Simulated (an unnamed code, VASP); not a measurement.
# Mo2SeS3 in two plane-wave programs, part 2 of 2

Wanted: the spread between two codes on one cell, functional and k mesh. The cell is generated by rule, not measured, and may not be a known phase. The cell is taken from a series of runs on this material, whose earlier steps may have relaxed, scaled, displaced or heated it; both programs get it as it stands.

VASP 6.6.1 and the unnamed code.

So far: The structure; the unnamed code: G0W0 gap, PBEsol.

## 3. VASP: G0W0 gap, PBEsol

Level of this step: G0W0 on PBEsol, no spin polarisation; plane waves and PAW (Mo_sv_GW, S_GW, Se_GW); invented cell (VASP).

The same cell, functional and mesh now go to VASP, with its own data sets.

Lines of VASP's logs that name or quote its potential files are left out.

The run reads the wave functions of an earlier VASP run, which isn't shown here.

The input, INCAR:

```
SYSTEM = Mo2SeS3
PREC = Accurate
ENCUT = 370
ISMEAR = 0
SIGMA = 0.01
LREAL = .FALSE.
GGA = PS
NBANDS = 448
LASPH = .TRUE.
ALGO = EVGW0
NELMGW = 1
ENCUTGW = 150
NOMEGA = 64
PRECFOCK = Fast
NBANDSGW = 48
LWAVE = .FALSE.
LCHARG = .FALSE.
```

The input, POSCAR:

```
Mo2SeS3
1.0
    3.1444730757      0.0000000000      0.0000000000
   -1.5722365378      2.7231935651      0.0000000000
    0.0000000000      0.0000000000     11.7798069796
Mo S Se
2 3 1
Direct
    0.3333333333      0.6666666667      0.2441218050
    0.0000000000      0.0000000000      0.7569898928
    0.6666666667      0.3333333333      0.3755721560
    0.6666666667      0.3333333333      0.1123964636
    0.3333333333      0.6666666667      0.8873050472
    0.3333333333      0.6666666667      0.6116433664
```

The input, KPOINTS:

```
Automatic mesh
0
Gamma
9 9 2
0 0 0
```

Potentials, in the order of the species: Mo_sv_GW, S_GW and Se_GW (PBE family, release 64).

The run is started by

```console
> mpirun -np 16 vasp_std
```

Numbers of over 12 decimals in the logs are rounded to 6 here.

The log of the run:

```text
[banner, memory and clock lines left out]
running   16 mpi-ranks, on    1 nodes
 distrk:  each k-point on   16 cores,    1 groups
 distr:  one band on    1 cores,   16 groups

 POSCAR found type information on POSCAR MoS Se
 POSCAR found :  3 types and       6 ions
|                                                                             |
|           W    W    AA    RRRRR   N    N  II  N    N   GGGG   !!!           |
|           W    W   A  A   R    R  NN   N  II  NN   N  G    G  !!!           |
|           W    W  A    A  R    R  N N  N  II  N N  N  G       !!!           |
|           W WW W  AAAAAA  RRRRR   N  N N  II  N  N N  G  GGG   !            |
|           WW  WW  A    A  R   R   N   NN  II  N   NN  G    G                |
|           W    W  A    A  R    R  N    N  II  N    N   GGGG   !!!           |
|                                                                             |
|     For optimal performance we recommend to set                             |
|       NCORE = 2 up to number-of-cores-per-socket                            |
|     NCORE specifies how many cores store one orbital (NPAR=cpu/NCORE).      |
|     This setting can greatly improve the performance of VASP for DFT.       |
|     The default, NCORE=1 might be grossly inefficient on modern             |
|     multi-core architectures or massively parallel machines. Do your [...]  |
|     Unfortunately you need to use the default for GW and RPA                |
|     calculations (for HF NCORE is supported but not extensively tested      |
|     yet).                                                                   |
|                                                                             |

|                                                                             |
|               ----> ADVICE to this user running VASP <----                  |
|                                                                             |
|     You enforced a specific xc type in the INCAR file but a different       |
|     [... a line on the potential file left out ...]
|     I HOPE YOU KNOW WHAT YOU ARE DOING!                                     |
|                                                                             |

|                                                                             |
|           W    W    AA    RRRRR   N    N  II  N    N   GGGG   !!!           |
|           W    W   A  A   R    R  NN   N  II  NN   N  G    G  !!!           |
|           W    W  A    A  R    R  N N  N  II  N N  N  G       !!!           |
|           W WW W  AAAAAA  RRRRR   N  N N  II  N  N N  G  GGG   !            |
|           WW  WW  A    A  R   R   N   NN  II  N   NN  G    G                |
|           W    W  A    A  R    R  N    N  II  N    N   GGGG   !!!           |
|                                                                             |
|     The default for ENCUTGWSOFT is different in this version of VASP.       |
|     please manually set ENCUTGWSOFT =150 in the INCAR file.                 |
|                                                                             |

 LDA part: xc-table for (Slater+PW92), standard interpolation
 found WAVECAR, reading the header
 POSCAR, INCAR and KPOINTS ok, starting setup
 FFT: planning ... GRIDC
 FFT: planning ... GRID_SOFT
 FFT: planning ... GRID
 reading WAVECAR
 the WAVECAR file was read successfully
 initial charge from wavefunction

 The Fermi energy was updated, please check that it is located mid-gap
 values below the HOMO (VB) or above the LUMO (CB) will cause erroneous energies
 E-fermi :   8.8820

 calculate exact exchange contribution
 the WAVEDER file was read successfully
|                                                                             |
|           W    W    AA    RRRRR   N    N  II  N    N   GGGG   !!!           |
|           W    W   A  A   R    R  NN   N  II  NN   N  G    G  !!!           |
|           W    W  A    A  R    R  N N  N  II  N N  N  G       !!!           |
|           W WW W  AAAAAA  RRRRR   N  N N  II  N  N N  G  GGG   !            |
|           WW  WW  A    A  R   R   N   NN  II  N   NN  G    G                |
|           W    W  A    A  R    R  N    N  II  N    N   GGGG   !!!           |
|                                                                             |
|     Automatic setting of frequency mesh for GW failed. Frequency mesh       |
|     properly not suitable for determining QP energies. Consider             |
|     increasing number of kpoints.                                           |
|                                                                             |

energies w=
    0.000    0.000    0.694    0.000    1.387    0.000    2.076    0.000
    2.761    0.000    3.440    0.000    4.111    0.000    4.775    0.000
    5.431    0.000    6.077    0.000    6.714    0.000    7.343    0.000
    7.963    0.000    8.574    0.000    9.178    0.000    9.774    0.000
   10.365    0.000   10.950    0.000   11.532    0.000   12.110    0.000
   12.686    0.000   13.262    0.000   13.838    0.000   14.416    0.000
   14.998    0.000   15.585    0.000   16.178    0.000   16.781    0.000
   17.393    0.000   18.018    0.000   18.659    0.000   19.316    0.000
   19.993    0.000   20.694    0.000   21.421    0.000   22.178    0.000
   22.970    0.000   23.801    0.000   24.677    0.000   25.606    0.000
   26.592    0.000   27.647    0.000   28.781    0.000   30.005    0.000
   31.335    0.000   32.788    0.000   34.385    0.000   36.154    0.000
   38.129    0.000   40.349    0.000   42.872    0.000   45.763    0.000
   49.117    0.000   53.056    0.000   57.752    0.000   63.448    0.000
   70.501    0.000   79.457    0.000   91.198    0.000  107.244    0.000
  130.455    0.000  166.935    0.000  232.447    0.000  384.028    0.000
 responsefunction array rank=     432
 LDA part: xc-table for (Slater+PW92), standard interpolation

 allocating   4 responsefunctions rank=   432
 shmem allocating  64 responsefunctions rank=   432
 response function shared by NCSHMEM nodes    1
 Doing            4  frequencies on each core in blocks of           64
NQ=   1    0.0000    0.0000    0.0000,
|.........|.........|.........|.........|.........|.........|.........|.........
 performed       4587000 updates of chi_q(r,r)
[... 38 lines left out ...]
|.........|.........|.........|.........|.........|.........|.........|.........
 performed      95868000 updates of chi_q(r,r)
 total number of BLAS operations     135696.93 Gflops
NQ=  12    0.3333    0.3333    0.0000,
|.........|.........|.........|.........|.........|.........|.........|.........
 performed     101401000 updates of chi_q(r,r)
 total number of BLAS operations     143843.76 Gflops
NQ=  13    0.0000    0.0000    0.5000,
|.........|.........|.........|.........|.........|.........|.........|.........
 performed     105988000 updates of chi_q(r,r)
 total number of BLAS operations     150692.29 Gflops
NQ=  14    0.1111   -0.0000    0.5000,
|.........|.........|.........|.........|.........|.........|.........|.........
 performed     114187000 updates of chi_q(r,r)
 total number of BLAS operations     161719.37 Gflops
NQ=  15    0.2222    0.0000    0.5000,
|.........|.........|.........|.........|.........|.........|.........|.........
 performed     122386000 updates of chi_q(r,r)
 total number of BLAS operations     173071.55 Gflops
NQ=  16    0.3333   -0.0000    0.5000,
|.........|.........|.........|.........|.........|.........|.........|.........
 performed     130585000 updates of chi_q(r,r)
 total number of BLAS operations     184643.10 Gflops
NQ=  17    0.4444    0.0000    0.5000,
|.........|.........|.........|.........|.........|.........|.........|.........
 performed     138784000 updates of chi_q(r,r)
 total number of BLAS operations     196325.12 Gflops
NQ=  18    0.1111    0.1111    0.5000,
|.........|.........|.........|.........|.........|.........|.........|.........
 performed     147757000 updates of chi_q(r,r)
 total number of BLAS operations     208749.06 Gflops
NQ=  19    0.2222    0.1111    0.5000,
|.........|.........|.........|.........|.........|.........|.........|.........
 performed     158279000 updates of chi_q(r,r)
 total number of BLAS operations     223316.53 Gflops
NQ=  20    0.3333    0.1111    0.5000,
|.........|.........|.........|.........|.........|.........|.........|.........
 performed     168801000 updates of chi_q(r,r)
 total number of BLAS operations     238307.25 Gflops
NQ=  21    0.4444    0.1111    0.5000,
|.........|.........|.........|.........|.........|.........|.........|.........
 performed     177774000 updates of chi_q(r,r)
 total number of BLAS operations     251581.50 Gflops
NQ=  22    0.2222    0.2222    0.5000,
|.........|.........|.........|.........|.........|.........|.........|.........
 performed     186747000 updates of chi_q(r,r)
 total number of BLAS operations     264125.19 Gflops
NQ=  23    0.3333    0.2222    0.5000,
|.........|.........|.........|.........|.........|.........|.........|.........
 performed     197269000 updates of chi_q(r,r)
 total number of BLAS operations     279545.22 Gflops
NQ=  24    0.3333    0.3333    0.5000,
|.........|.........|.........|.........|.........|.........|.........|.........
 performed     202802000 updates of chi_q(r,r)
 total number of BLAS operations     287806.39 Gflops
 resolving degeneracies of screened two electron integrals

 calculate QP shifts <psi_nk| G(iteration)W_0 |psi_nk>: iteration 1
 entering main loop
```

Parts of OUTCAR (step 3):

```text
ion  position               nearest neighbor table
   1  0.333  0.667  0.244-   3 2.39   3 2.39   3 2.39   4 2.39   4 2.39   4 2.39
   2  0.000  0.000  0.757-   5 2.38   5 2.38   5 2.38   6 2.50   6 2.50   6 2.50
   3  0.667  0.333  0.376-   1 2.39   1 2.39   1 2.39
   4  0.667  0.333  0.112-   1 2.39   1 2.39   1 2.39
   5  0.333  0.667  0.887-   2 2.38   2 2.38   2 2.38
   6  0.333  0.667  0.612-   2 2.50   2 2.50   2 2.50

  LATTYP: Found a hexagonal cell.
 ALAT       =     3.1444730757
 C/A-ratio  =     3.7461942577

 Subroutine GETGRP returns: Found  6 space group operations
 (whereof  6 operations were pure point group operations)

The static configuration has the point symmetry C_3v.

 Found     24 irreducible k-points:

   k-points           NKPTS =     24   k-points in BZ     NKDIM =    162   number of bands    NBANDS=    448

   dimension x,y,z NGX =    20 NGY =   20 NGZ =   80
   dimension x,y,z NGXF=    40 NGYF=   40 NGZF=  160

   ENCUT  =  370.0 eV  27.19 Ry    5.21 a.u.   4.93  4.93 18.48*2*pi/ulx,y,z

   NELECT =      52.0000    total number of electrons

  energy-cutoff  :      370.00
  volume of cell :      100.87
      direct lattice vectors                 reciprocal lattice vectors
     3.144473076  0.000000000  0.000000000     0.318018306  0.183607954  0.000000000
    -1.572236538  2.723193565  0.000000000     0.000000000  0.367215909  0.000000000
     0.000000000  0.000000000 11.779806980     0.000000000  0.000000000  0.084891034

 k-points in reciprocal lattice and weights: Automatic mesh
   0.00000000  0.00000000  0.00000000       0.006
   0.11111111 -0.00000000  0.00000000       0.037
   0.22222222  0.00000000  0.00000000       0.037
   0.33333333 -0.00000000  0.00000000       0.037
   0.44444444  0.00000000  0.00000000       0.037
   0.11111111  0.11111111  0.00000000       0.037
   0.22222222  0.11111111  0.00000000       0.074
   0.33333333  0.11111111  0.00000000       0.074
   0.44444444  0.11111111  0.00000000       0.037
[...]
0.33333333  0.22222222  0.50000000       0.074
   0.33333333  0.33333333  0.50000000       0.012

 E-fermi :   8.8820

 QP shifts <psi_nk| G(iteration)W_0 |psi_nk>: iteration 1
 for sc-GW calculations column KS-energies equals QP-energies in previous step
 and V_xc(KS)=  KS-energies - (<T + V_ion + V_H > + <T+V_H+V_ion>^1  + <V_x>^1)
 k-point   1 :       0.0000    0.0000    0.0000
  band No.  KS-energies  QP-energies   sigma(KS)   V_xc(KS)     V^pw_x(r,r')   Z            occupation Imag(sigma)
    ...
     23       6.7847       6.7178     -16.2796     -16.1907     -17.3676       0.7530       2.0000       0.1650
     24       6.8760       6.8296     -15.4630     -15.4010     -16.5431       0.7476       2.0000       0.1761
     25       7.6596       7.2895     -14.5397     -14.0540     -15.8233       0.7620       2.0000       0.1543
     26       8.6127       8.5601     -16.2712     -16.2011     -16.5519       0.7495       2.0000       0.0889
     27      10.2820      10.6776     -15.0512     -15.5777     -10.8805       0.7514       0.0000      -0.2104
     28      10.2820      10.6776     -15.0512     -15.5777     -10.8805       0.7514       0.0000      -0.2104
     29      10.5374      10.8523     -15.0829     -15.5063     -10.9579       0.7436       0.0000      -0.2395
     30      10.5374      10.8523     -15.0829     -15.5063     -10.9579       0.7436       0.0000      -0.2395
    ...

 k-point   2 :       0.1111   -0.0000    0.0000
  band No.  KS-energies  QP-energies   sigma(KS)   V_xc(KS)     V^pw_x(r,r')   Z            occupation Imag(sigma)
    ...
     23       6.5431       6.4541     -16.0369     -15.9185     -17.2781       0.7526       2.0000       0.1817
     24       6.9254       6.8864     -15.5935     -15.5415     -16.6355       0.7483       2.0000       0.1702
     25       7.6728       7.3338     -14.6274     -14.1826     -15.8456       0.7621       2.0000       0.1490
     26       8.1446       8.0481     -15.8387     -15.7103     -16.4301       0.7509       2.0000       0.1136
     27      10.1759      10.6029     -15.1889     -15.7555     -10.9492       0.7537       0.0000      -0.2108
     28      10.2464      10.5883     -15.0495     -15.5062     -10.9350       0.7486       0.0000      -0.2211
     29      10.3055      10.6286     -15.0706     -15.5041     -11.0207       0.7451       0.0000      -0.2253
     30      10.5908      11.0153     -15.2910     -15.8588     -10.9393       0.7474       0.0000      -0.2311
    ...

 k-point   3 :       0.2222    0.0000    0.0000
  band No.  KS-energies  QP-energies   sigma(KS)   V_xc(KS)     V^pw_x(r,r')   Z            occupation Imag(sigma)
    ...
     23       6.4605       6.3229     -15.5915     -15.4081     -17.0780       0.7506       2.0000       0.2047
     24       6.7380       6.6874     -15.6480     -15.5802     -16.7754       0.7462       2.0000       0.1755
     25       6.9989       6.7857     -14.9455     -14.6631     -16.1823       0.7551       2.0000       0.1680
     26       7.2949       7.0937     -15.1760     -14.9081     -16.4075       0.7511       2.0000       0.1660
     27       9.4772       9.8468     -14.8272     -15.3167     -10.9395       0.7550       0.0000      -0.1827
     28       9.8906      10.2644     -15.3915     -15.8925     -11.4025       0.7461       0.0000      -0.2066
     29      10.3535      10.8462     -15.5855     -16.2382     -11.1822       0.7548       0.0000      -0.2178
     30      10.5423      10.9425     -15.5636     -16.0994     -11.2656       0.7469       0.0000      -0.2421
    ...

 k-point   4 :       0.3333   -0.0000    0.0000
  band No.  KS-energies  QP-energies   sigma(KS)   V_xc(KS)     V^pw_x(r,r')   Z            occupation Imag(sigma)
    ...
     23       6.3429       6.2319     -15.1725     -15.0245     -16.5060       0.7500       2.0000       0.1956
     24       6.4495       6.1713     -14.7529     -14.3831     -16.3362       0.7525       2.0000       0.1982
     25       6.8455       6.7204     -15.2532     -15.0864     -16.5472       0.7499       2.0000       0.1861
     26       6.9441       6.7028     -15.0382     -14.7196     -16.4447       0.7571       2.0000       0.1794
     27       9.5695      10.0176     -15.5494     -16.1477     -11.4456       0.7489       0.0000      -0.1991
     28       9.7186      10.2070     -16.3913     -17.0492     -12.2171       0.7424       0.0000      -0.2122
     29      10.2544      10.7129     -16.2693     -16.8864     -12.0782       0.7430       0.0000      -0.2207
     30      10.5749      11.0187     -15.9637     -16.5598     -11.4940       0.7444       0.0000      -0.2565
    ...

[... 4 further parts left out ...]
```

## 4. Side by side

Known differences besides the potentials themselves: fixed occupations in the unnamed code, narrow Gaussian smearing in VASP; the data sets hold 62 valence electrons in the unnamed code (on its PAW soft_1 files) and 52 in VASP; the cutoff is 420 eV in the unnamed code and 370 eV in VASP; the unnamed code makes its cores anew for this functional, VASP keeps those of its PBE data sets; the unnamed code integrates over frequency by contour deformation, VASP on a grid of NOMEGA points; the unnamed code's G0W0 levels solve the quasiparticle equation, VASP's are linearised. Total energies have different zeros and are not compared.

Compared:

| quantity | unnamed code | VASP | difference |
| --- | --- | --- | --- |
| G0W0 gap on the mesh (eV) | 0.93 | 0.98 | -0.05 |
| Kohn-Sham gap under it (eV) | 0.54 | 0.54 | 0.00 |

VASP's log warns that its frequency grid doesn't suit quasiparticle energies on this mesh.

## 5. What came out

| Quantity | Value |
| --- | --- |
| difference in G0W0 gap on the mesh (G0W0 gap, PBEsol) | -0.051 eV |

In words: The difference in G0W0 gap on the mesh is -0.051 eV (G0W0 gap, PBEsol). The data sets hold unlike numbers of valence electrons (62 in the unnamed code and 52 in VASP), so part of the differences may come from the potentials. Such differences can come from data sets, numerical settings and the points named under the comparisons, not from the functional's error against experiment.

## A fault in the set-up: too few frequencies

The log of VASP's run of step 3 holds a warning that should have been acted on:

```text
|     Automatic setting of frequency mesh for GW failed. Frequency mesh       |
|     properly not suitable for determining QP energies. Consider             |
|     increasing number of kpoints.                                           |
```

With NOMEGA = 64 and the range left to VASP, the grid reaches 384 eV, and near 10 eV its points lie 0.59 eV apart. Its first step, 0.69 eV, is too large beside a starting gap of 0.54 eV. The warning suggests more k points, but the grid itself can be refined on the same mesh. Unless CSHIFT is set, fewer frequencies also mean a wider broadening of the response, and a wide broadening shifts the quasiparticle levels.

The rerun takes more frequencies, sets the end of the grid's dense part (OMEGAMAX), and fixes CSHIFT so that grid and broadening can be tested one at a time. After a fresh ground state and empty bands, the GW step runs with these changes:

```diff
-NOMEGA = 64
+NOMEGA = 384
+MAXMEM = 1400
+OMEGAMAX = 30
+CSHIFT = 0.2
```

MAXMEM only caps each rank's memory. Started by `mpirun -np 32 vasp_std`, it gives these band edges in OUTCAR:

```text
 k-point   1 :       0.0000    0.0000    0.0000
  band No.  KS-energies  QP-energies   sigma(KS)   V_xc(KS)     V^pw_x(r,r')   Z            occupation Imag(sigma)
    ...
     26       8.6127       8.5709     -16.2571     -16.2011     -16.5519       0.7444       2.0000       0.0141
    ...
 k-point   7 :       0.2222    0.1111    0.0000
  band No.  KS-energies  QP-energies   sigma(KS)   V_xc(KS)     V^pw_x(r,r')   Z            occupation Imag(sigma)
    ...
     27       9.1513       9.4839     -14.9528     -15.3961     -11.1291       0.7502       0.0000      -0.0363
```

The series that tests it:

| run | NOMEGA | OMEGAMAX (eV) | CSHIFT (eV) | spacing near 10 eV (eV) | grid warning | gap (eV) |
| --- | --- | --- | --- | --- | --- | --- |
| first run | 64 | default | default | 0.59 | yes | 0.977 |
| the same again | 64 | default | default | 0.59 | yes | 0.977 |
| test | 192 | 30 | 0.4 | 0.20 | no | 0.924 |
| test | 192 | 30 | 0.2 | 0.20 | no | 0.917 |
| rerun | 384 | 30 | 0.2 | 0.15 | no | 0.913 |

Doubling the grid from 192 to 384 points moves the gap by 4 meV, and the warning is gone. Halving the broadening from 0.4 to 0.2 eV moves it by 7 meV. The rerun is thus converged in the frequency integration to about 0.02 eV. The first run was on 16 MPI ranks of Intel Xeon Platinum 8375C at 2.90GHz (Ice Lake), shared host. The new runs used another build of VASP 6.6.1, on 32 MPI ranks of AMD EPYC (Zen 3) in a virtual machine, shared host.

The quasiparticle gap on this mesh is 0.91 eV, not 0.98 eV: the first grid put it 0.06 eV (7 %) too high. The GW correction to the starting gap is +0.37 eV in place of +0.44 eV. The smallest direct gap goes from 1.77 to 1.71 eV. Anything else that rests on VASP's first quasiparticle levels still carries the first grid's error. The reruns keep the bands, response cutoff and k mesh of the first, so they say nothing about convergence in those.

Beside the unnamed code, whose run is unchanged:

| quantity (eV) | unnamed code | VASP, first | VASP, rerun | difference, first | difference, rerun |
| --- | --- | --- | --- | --- | --- |
| G0W0 gap | 0.93 | 0.98 | 0.91 | -0.05 | +0.01 |

The two programs' G0W0 gaps were 0.05 eV apart, and now are 0.01 eV apart. Most of the first difference came from VASP's frequency grid.

[Lines on the potential files, build, host, timing and source positions are cut from VASP's logs without a mark.]

[Logs are printed without paths, hosts, clocks, repeated set-up lines and the standing remarks that a program may print on its own settings, such as how far it seeks lower states.]

[Hosts, paths, dates, database ids (printed as entryN), source tags and the programs' standing remarks are cut or masked in the printed files.]

[VASP runs that did not converge can be left out without a line of their own.]
